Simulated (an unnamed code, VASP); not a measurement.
**Cross-check of WS2 (Tungstenite) between VASP and the unnamed code**

Aim: how closely do two programs agree when they are given the same cell, functional and k mesh? The cell is taken from a series of runs on this material, whose earlier steps may have relaxed, scaled, displaced or heated it; both programs get it as it stands.

Program: the unnamed code. Level of theory: plane waves, with VASP 6.6.1 beside it; HSE06 form with 75 % exact exchange, screening 0.2078 1/A. Results are calculated unless marked as measured.

### 1. The starting structure

The structure is hexagonal, space group P6_3/mmc (No. 194). The conventional cell has a = 3.180 Å, b = 3.180 Å, c = 12.500 Å, α = 90.00°, β = 90.00°, γ = 120.00°. W has 6 S at 2.41 Å nearest. Nearest to S lie 3 W at 2.41 Å. Farther neighbours and most contacts between anions are not listed.

### 2. VASP: G0W0 gap, HSE06 form with 75 % exact exchange, screening 0.2078 1/A

Quasiparticle shifts depend on high empty states and on the cores, so they are the hardest test of two PAW sets.

Lines of VASP's logs that name or quote its potential files are left out.

The run reads the wave functions of an earlier VASP run, which isn't shown here.

File INCAR:

```
SYSTEM = WS2
PREC = Accurate
ENCUT = 340
ISMEAR = 0
SIGMA = 0.01
LREAL = .FALSE.
LHFCALC = .TRUE.
AEXX = 0.25
GGA = PE
HFSCREEN = 0.2
LASPH = .TRUE.
NBANDS = 488
PRECFOCK = Fast
ALGO = EVGW0
NELMGW = 1
ENCUTGW = 150
NOMEGA = 64
NBANDSGW = 40
LWAVE = .FALSE.
LCHARG = .FALSE.
```

File POSCAR:

```
WS2
1.0
    3.1800000000      0.0000000000      0.0000000000
   -1.5900000000      2.7539607840      0.0000000000
    0.0000000000      0.0000000000     12.5000000000
W S
2 4
Direct
    0.3333333333      0.6666666667      0.2500000000
    0.6666666667      0.3333333333      0.7500000000
    0.3333333333      0.6666666667      0.6250000000
    0.6666666667      0.3333333333      0.1250000000
    0.3333333333      0.6666666667      0.8750000000
    0.6666666667      0.3333333333      0.3750000000
```

File KPOINTS:

```
Automatic mesh
0
Gamma
6 6 2
0 0 0
```

PAW data sets: W_sv_GW and S_GW (PBE family, release 64).

On the command line:

```console
$ mpirun -np 8 vasp_std
```

Numbers of over 12 decimals in the logs are rounded to 6 here.

Log:

```text
[banner, memory and clock lines left out]
running    8 mpi-ranks, on    1 nodes
 distrk:  each k-point on    8 cores,    1 groups
 distr:  one band on    1 cores,    8 groups

 POSCAR found type information on POSCAR W S
 POSCAR found :  2 types and       6 ions
|                                                                             |
|           W    W    AA    RRRRR   N    N  II  N    N   GGGG   !!!           |
|           W    W   A  A   R    R  NN   N  II  NN   N  G    G  !!!           |
|           W    W  A    A  R    R  N N  N  II  N N  N  G       !!!           |
|           W WW W  AAAAAA  RRRRR   N  N N  II  N  N N  G  GGG   !            |
|           WW  WW  A    A  R   R   N   NN  II  N   NN  G    G                |
|           W    W  A    A  R    R  N    N  II  N    N   GGGG   !!!           |
|                                                                             |
|     For optimal performance we recommend to set                             |
|       NCORE = 2 up to number-of-cores-per-socket                            |
|     NCORE specifies how many cores store one orbital (NPAR=cpu/NCORE).      |
|     This setting can greatly improve the performance of VASP for DFT.       |
|     The default, NCORE=1 might be grossly inefficient on modern             |
|     multi-core architectures or massively parallel machines. Do your [...]  |
|     Unfortunately you need to use the default for GW and RPA                |
|     calculations (for HF NCORE is supported but not extensively tested      |
|     yet).                                                                   |
|                                                                             |

|                                                                             |
|           W    W    AA    RRRRR   N    N  II  N    N   GGGG   !!!           |
|           W    W   A  A   R    R  NN   N  II  NN   N  G    G  !!!           |
|           W    W  A    A  R    R  N N  N  II  N N  N  G       !!!           |
|           W WW W  AAAAAA  RRRRR   N  N N  II  N  N N  G  GGG   !            |
|           WW  WW  A    A  R   R   N   NN  II  N   NN  G    G                |
|           W    W  A    A  R    R  N    N  II  N    N   GGGG   !!!           |
|                                                                             |
|     The default for ENCUTGWSOFT is different in this version of VASP.       |
|     please manually set ENCUTGWSOFT =150 in the INCAR file.                 |
|                                                                             |

 LDA part: xc-table for (Slater+PW92), standard interpolation
 found WAVECAR, reading the header
 POSCAR, INCAR and KPOINTS ok, starting setup
 FFT: planning ... GRIDC
 FFT: planning ... GRID_SOFT
 FFT: planning ... GRID
 reading WAVECAR
 the WAVECAR file was read successfully
 initial charge from wavefunction

 The Fermi energy was updated, please check that it is located mid-gap
 values below the HOMO (VB) or above the LUMO (CB) will cause erroneous energies
 E-fermi :   7.9255

 calculate exact exchange contribution
 the WAVEDER file was read successfully
|                                                                             |
|           W    W    AA    RRRRR   N    N  II  N    N   GGGG   !!!           |
|           W    W   A  A   R    R  NN   N  II  NN   N  G    G  !!!           |
|           W    W  A    A  R    R  N N  N  II  N N  N  G       !!!           |
|           W WW W  AAAAAA  RRRRR   N  N N  II  N  N N  G  GGG   !            |
|           WW  WW  A    A  R   R   N   NN  II  N   NN  G    G                |
|           W    W  A    A  R    R  N    N  II  N    N   GGGG   !!!           |
|                                                                             |
|     Automatic setting of frequency mesh for GW failed. Frequency mesh       |
|     properly not suitable for determining QP energies. Consider             |
|     increasing number of kpoints.                                           |
|                                                                             |

energies w=
    0.000    0.000    0.862    0.000    1.723    0.000    2.580    0.000
    3.431    0.000    4.275    0.000    5.110    0.000    5.937    0.000
    6.753    0.000    7.558    0.000    8.353    0.000    9.136    0.000
    9.909    0.000   10.671    0.000   11.424    0.000   12.168    0.000
   12.905    0.000   13.634    0.000   14.358    0.000   15.078    0.000
   15.794    0.000   16.509    0.000   17.224    0.000   17.941    0.000
   18.661    0.000   19.386    0.000   20.118    0.000   20.859    0.000
   21.611    0.000   22.376    0.000   23.158    0.000   23.958    0.000
   24.781    0.000   25.628    0.000   26.504    0.000   27.413    0.000
   28.360    0.000   29.349    0.000   30.387    0.000   31.480    0.000
   32.636    0.000   33.865    0.000   35.176    0.000   36.582    0.000
   38.097    0.000   39.739    0.000   41.528    0.000   43.490    0.000
   45.656    0.000   48.063    0.000   50.760    0.000   53.806    0.000
   57.281    0.000   61.284    0.000   65.952    0.000   71.467    0.000
   78.089    0.000   86.185    0.000   96.308    0.000  109.321    0.000
  126.650    0.000  150.835    0.000  186.887    0.000  246.249    0.000
 responsefunction array rank=     480
 LDA part: xc-table for (Slater+PW92), standard interpolation

 allocating   8 responsefunctions rank=   480
 shmem allocating  64 responsefunctions rank=   480
 response function shared by NCSHMEM nodes    1
 Doing            8  frequencies on each core in blocks of           64
NQ=   1    0.0000    0.0000    0.0000,
|.........|.........|.........|.........|.........|.........|.........|.........
 performed       2276000 updates of chi_q(r,r)
 total number of BLAS operations       3903.72 Gflops
NQ=   2    0.1667    0.0000    0.0000,
|.........|.........|.........|.........|.........|.........|.........|.........
 performed       6348000 updates of chi_q(r,r)
 total number of BLAS operations      10412.91 Gflops
NQ=   3    0.3333    0.0000    0.0000,
|.........|.........|.........|.........|.........|.........|.........|.........
 performed      10420000 updates of chi_q(r,r)
 total number of BLAS operations      17306.21 Gflops
NQ=   4    0.5000    0.0000    0.0000,
|.........|.........|.........|.........|.........|.........|.........|.........
 performed      13477000 updates of chi_q(r,r)
 total number of BLAS operations      22258.69 Gflops
NQ=   5    0.1667    0.1667    0.0000,
|.........|.........|.........|.........|.........|.........|.........|.........
 performed      17549000 updates of chi_q(r,r)
 total number of BLAS operations      28826.25 Gflops
NQ=   6    0.3333    0.1667    0.0000,
|.........|.........|.........|.........|.........|.........|.........|.........
 performed      22089000 updates of chi_q(r,r)
 total number of BLAS operations      36445.90 Gflops
NQ=   7    0.3333    0.3333    0.0000,
|.........|.........|.........|.........|.........|.........|.........|.........
 performed      24755000 updates of chi_q(r,r)
 total number of BLAS operations      41299.89 Gflops
NQ=   8    0.0000    0.0000    0.5000,
|.........|.........|.........|.........|.........|.........|.........|.........
 performed      27031000 updates of chi_q(r,r)
 total number of BLAS operations      45288.38 Gflops
NQ=   9    0.1667    0.0000    0.5000,
|.........|.........|.........|.........|.........|.........|.........|.........
 performed      31103000 updates of chi_q(r,r)
 total number of BLAS operations      51826.72 Gflops
NQ=  10    0.3333    0.0000    0.5000,
|.........|.........|.........|.........|.........|.........|.........|.........
 performed      35175000 updates of chi_q(r,r)
 total number of BLAS operations      58780.09 Gflops
NQ=  11    0.5000    0.0000    0.5000,
|.........|.........|.........|.........|.........|.........|.........|.........
 performed      38232000 updates of chi_q(r,r)
 total number of BLAS operations      63776.69 Gflops
NQ=  12    0.1667    0.1667    0.5000,
|.........|.........|.........|.........|.........|.........|.........|.........
 performed      42304000 updates of chi_q(r,r)
 total number of BLAS operations      70141.07 Gflops
NQ=  13    0.3333    0.1667    0.5000,
|.........|.........|.........|.........|.........|.........|.........|.........
 performed      46844000 updates of chi_q(r,r)
 total number of BLAS operations      77961.67 Gflops
NQ=  14    0.3333    0.3333    0.5000,
|.........|.........|.........|.........|.........|.........|.........|.........
 performed      49510000 updates of chi_q(r,r)
 total number of BLAS operations      82397.67 Gflops
 resolving degeneracies of screened two electron integrals

 calculate QP shifts <psi_nk| G(iteration)W_0 |psi_nk>: iteration 1
 entering main loop
```

Parts of OUTCAR (step 2):

```text
ion  position               nearest neighbor table
   1  0.333  0.667  0.250-   4 2.41   6 2.41   4 2.41   6 2.41   4 2.41   6 2.41
   2  0.667  0.333  0.750-   3 2.41   5 2.41   3 2.41   5 2.41   3 2.41   5 2.41
   3  0.333  0.667  0.625-   2 2.41   2 2.41   2 2.41
   4  0.667  0.333  0.125-   1 2.41   1 2.41   1 2.41
   5  0.333  0.667  0.875-   2 2.41   2 2.41   2 2.41
   6  0.667  0.333  0.375-   1 2.41   1 2.41   1 2.41

  LATTYP: Found a hexagonal cell.
 ALAT       =     3.1800000000
 C/A-ratio  =     3.9308176101

 Subroutine GETGRP returns: Found 24 space group operations
 (whereof 12 operations were pure point group operations)

The static configuration has the point symmetry D_3d.
 The point group associated with its full space group is D_6h.

 Found     14 irreducible k-points:

   k-points           NKPTS =     14   k-points in BZ     NKDIM =     72   number of bands    NBANDS=    488

   dimension x,y,z NGX =    20 NGY =   20 NGZ =   80
   dimension x,y,z NGXF=    40 NGYF=   40 NGZF=  160

   ENCUT  =  340.0 eV  24.99 Ry    5.00 a.u.   4.78  4.78 18.79*2*pi/ulx,y,z

   NELECT =      52.0000    total number of electrons

  energy-cutoff  :      340.00
  volume of cell :      109.47
      direct lattice vectors                 reciprocal lattice vectors
     3.180000000  0.000000000  0.000000000     0.314465409  0.181556688  0.000000000
    -1.590000000  2.753960784  0.000000000     0.000000000  0.363113377  0.000000000
     0.000000000  0.000000000 12.500000000     0.000000000  0.000000000  0.080000000

 k-points in reciprocal lattice and weights: Automatic mesh
   0.00000000  0.00000000  0.00000000       0.014
   0.16666667  0.00000000  0.00000000       0.083
   0.33333333  0.00000000  0.00000000       0.083
   0.50000000  0.00000000  0.00000000       0.042
   0.16666667  0.16666667  0.00000000       0.083
   0.33333333  0.16666667  0.00000000       0.167
   0.33333333  0.33333333  0.00000000       0.028
   0.00000000  0.00000000  0.50000000       0.014
   0.16666667  0.00000000  0.50000000       0.083
[...]
0.33333333  0.16666667  0.50000000       0.167
   0.33333333  0.33333333  0.50000000       0.028

 E-fermi :   7.9255

 QP shifts <psi_nk| G(iteration)W_0 |psi_nk>: iteration 1
 for sc-GW calculations column KS-energies equals QP-energies in previous step
 and V_xc(KS)=  KS-energies - (<T + V_ion + V_H > + <T+V_H+V_ion>^1  + <V_x>^1)
 k-point   1 :       0.0000    0.0000    0.0000
  band No.  KS-energies  QP-energies   sigma(KS)   V_xc(KS)     V^pw_x(r,r')   Z            occupation Imag(sigma)
    ...
     23       4.6060       4.5687     -15.7022     -15.6545     -17.1601       0.7838       2.0000       0.1890
     24       5.2497       5.1066     -14.5470     -14.3647     -16.4172       0.7853       2.0000       0.2108
     25       5.9436       5.8816     -14.4973     -14.4186     -15.3337       0.7873       2.0000       0.1514
     26       7.1261       7.0702     -15.5115     -15.4404     -15.9616       0.7865       2.0000       0.1027
     27      10.0870      10.2385     -14.2734     -14.4657     -10.1502       0.7877       0.0000      -0.2420
     28      10.0870      10.2385     -14.2734     -14.4657     -10.1502       0.7877       0.0000      -0.2420
     29      10.0962      10.2421     -14.2053     -14.3905     -10.0737       0.7880       0.0000      -0.2426
     30      10.0962      10.2421     -14.2053     -14.3905     -10.0737       0.7880       0.0000      -0.2426
    ...

 k-point   2 :       0.1667    0.0000    0.0000
  band No.  KS-energies  QP-energies   sigma(KS)   V_xc(KS)     V^pw_x(r,r')   Z            occupation Imag(sigma)
    ...
     23       4.4772       4.3643     -14.4434     -14.2995     -16.3474       0.7842       2.0000       0.2216
     24       5.3432       5.2121     -14.5737     -14.4067     -16.4149       0.7852       2.0000       0.2046
     25       5.8237       5.7983     -14.8484     -14.8161     -15.7943       0.7853       2.0000       0.1601
     26       6.2355       6.2002     -15.1514     -15.1065     -15.9433       0.7852       2.0000       0.1392
     27       9.3126       9.3864     -13.6633     -13.7568      -9.8416       0.7897       0.0000      -0.2223
     28       9.7553       9.8708     -14.3478     -14.4954     -10.4680       0.7831       0.0000      -0.2386
     29       9.9446      10.0831     -14.1128     -14.2873      -9.8865       0.7939       0.0000      -0.2420
     30       9.9698      10.0820     -14.5463     -14.6900     -10.5526       0.7806       0.0000      -0.2534
    ...

 k-point   3 :       0.3333    0.0000    0.0000
  band No.  KS-energies  QP-energies   sigma(KS)   V_xc(KS)     V^pw_x(r,r')   Z            occupation Imag(sigma)
    ...
     23       4.4946       4.3889     -14.5912     -14.4554     -16.6794       0.7780       2.0000       0.2428
     24       4.5677       4.5198     -15.0866     -15.0254     -16.9075       0.7833       2.0000       0.2170
     25       4.9443       4.9330     -14.4002     -14.3858     -15.6405       0.7864       2.0000       0.1998
     26       5.1929       5.1917     -14.6851     -14.6835     -15.8850       0.7858       2.0000       0.1893
     27       9.4206       9.5085     -13.9820     -14.0935      -9.9811       0.7877       0.0000      -0.2391
     28       9.6228       9.7699     -15.1206     -15.3092     -10.9776       0.7796       0.0000      -0.2528
     29       9.7706       9.9145     -15.2571     -15.4420     -11.0575       0.7782       0.0000      -0.2613
     30      10.1871      10.2948     -14.7238     -14.8617     -10.4908       0.7807       0.0000      -0.2803
    ...

 k-point   4 :       0.5000    0.0000    0.0000
  band No.  KS-energies  QP-energies   sigma(KS)   V_xc(KS)     V^pw_x(r,r')   Z            occupation Imag(sigma)
    ...
     23       4.8086       4.7121     -14.6906     -14.5677     -16.5164       0.7857       2.0000       0.2088
     24       4.9804       4.8887     -14.8356     -14.7192     -16.6033       0.7876       2.0000       0.2014
     25       5.2216       5.1496     -13.9782     -13.8874     -15.2916       0.7925       2.0000       0.1851
     26       5.4027       5.3586     -14.3593     -14.3034     -15.5847       0.7899       2.0000       0.1780
     27       9.9996      10.1562     -16.0607     -16.2633     -11.5512       0.7730       0.0000      -0.2917
     28      10.0425      10.1962     -16.0841     -16.2831     -11.5517       0.7722       0.0000      -0.2952
     29      10.3797      10.4685     -15.0945     -15.2088     -10.5958       0.7769       0.0000      -0.3130
     30      10.6131      10.7116     -15.7950     -15.9226     -11.1436       0.7723       0.0000      -0.3368
    ...

[... 4 further parts left out ...]
```

This run has no spin polarisation, so a moment on W, if there is one, isn't seen. The PAW data sets were made with PBE, which is usual practice but a small mismatch for other functionals.

### Correction: the share of exact exchange, and the frequency grid

The two programs did not start from the same functional. The comparison was meant to have 75 % exact exchange, as the headings say and as the unnamed code was given, but the INCAR of VASP's run of step 2 has AEXX = 0.25. That is a valid input, so VASP had no reason to object, and the first comparison says nothing about the programs. The ground state, the empty bands and the GW step all have to be run again with the right share.

The frequency grid needs mending too. The log has this warning:

```text
 -----------------------------------------------------------------------------
|                                                                             |
|           W    W    AA    RRRRR   N    N  II  N    N   GGGG   !!!           |
|           W    W   A  A   R    R  NN   N  II  NN   N  G    G  !!!           |
|           W    W  A    A  R    R  N N  N  II  N N  N  G       !!!           |
|           W WW W  AAAAAA  RRRRR   N  N N  II  N  N N  G  GGG   !            |
|           WW  WW  A    A  R   R   N   NN  II  N   NN  G    G                |
|           W    W  A    A  R    R  N    N  II  N    N   GGGG   !!!           |
|                                                                             |
|     Automatic setting of frequency mesh for GW failed. Frequency mesh       |
|     properly not suitable for determining QP energies. Consider             |
|     increasing number of kpoints.                                           |
|                                                                             |
 -----------------------------------------------------------------------------
```

NOMEGA = 64 has to cover frequencies up to 246 eV, and near 10 eV its points are 0.76 eV apart. Its first step, 0.86 eV, is too large beside a starting gap of 1.60 eV. The warning suggests more k points, but the grid itself can be refined on the same mesh. Unless CSHIFT is set, fewer frequencies also mean a wider broadening of the response, and a wide broadening shifts the quasiparticle levels.

The cure is more frequencies, with the end of the grid's dense part (OMEGAMAX) set by hand. CSHIFT is fixed as well, or the broadening would change with every grid. After a fresh ground state and empty bands, the GW step runs with these changes:

```diff
-AEXX = 0.25
+AEXX = 0.75
-HFSCREEN = 0.2
+HFSCREEN = 0.2078
-NOMEGA = 64
+NOMEGA = 384
+MAXMEM = 1400
+OMEGAMAX = 30
+CSHIFT = 0.2
```

MAXMEM only caps each rank's memory. Started by `mpirun -np 8 vasp_std`, it gives these band edges in OUTCAR:

```text
 k-point   1 :       0.0000    0.0000    0.0000
  band No.  KS-energies  QP-energies   sigma(KS)   V_xc(KS)     V^pw_x(r,r')   Z            occupation Imag(sigma)
    ...
     26       6.2864       6.7708     -15.4743     -16.0650     -16.1320       0.8199       2.0000       0.0066
    ...
 k-point   5 :       0.1667    0.1667    0.0000
  band No.  KS-energies  QP-energies   sigma(KS)   V_xc(KS)     V^pw_x(r,r')   Z            occupation Imag(sigma)
    ...
     27       9.1358       8.8337     -13.1546     -12.7898      -9.4881       0.8281       0.0000      -0.0332
```

One finer run alone wouldn't show convergence, so it is part of a series:

| run | NOMEGA | OMEGAMAX (eV) | CSHIFT (eV) | spacing near 10 eV (eV) | grid warning | gap (eV) |
| --- | --- | --- | --- | --- | --- | --- |
| first run | 64 | default | default | 0.76 | yes | 1.745 |
| with AEXX mended | 64 | default | default | 1.07 | no | 2.136 |
| test | 192 | 30 | 0.4 | 0.30 | no | 2.072 |
| test | 192 | 30 | 0.2 | 0.30 | no | 2.064 |
| rerun | 384 | 30 | 0.2 | 0.15 | no | 2.063 |

Doubling the grid from 192 to 384 points moves the gap by 1 meV, and the warning is gone. Halving the broadening from 0.4 to 0.2 eV moves it by 8 meV. The rerun is thus converged in the frequency integration to about 0.02 eV. The first run was on 8 MPI ranks of Intel Xeon 6975P-C (Granite Rapids), shared host. The new runs used another build of VASP 6.6.1, on 8 MPI ranks of AMD EPYC (Zen 4) in a virtual machine, shared host.

The quasiparticle gap on this mesh is 2.06 eV, not 1.75 eV: the first set-up put it 0.32 eV (15 %) too low. The smallest direct gap goes from 2.47 to 2.64 eV. Convergence in the bands, the response cutoff and the k mesh is a separate matter, which this test doesn't settle.

[end of part 1 of 2]

[Lines on the potential files, build, host, timing and source positions are cut from VASP's logs without a mark.]

[Logs are printed without paths, hosts, clocks, repeated set-up lines and the standing remarks that a program may print on its own settings, such as how far it seeks lower states.]

[Hosts, paths, dates, database ids (printed as entryN), source tags and the programs' standing remarks are cut or masked in the printed files.]

[VASP runs that did not converge can be left out without a line of their own.]
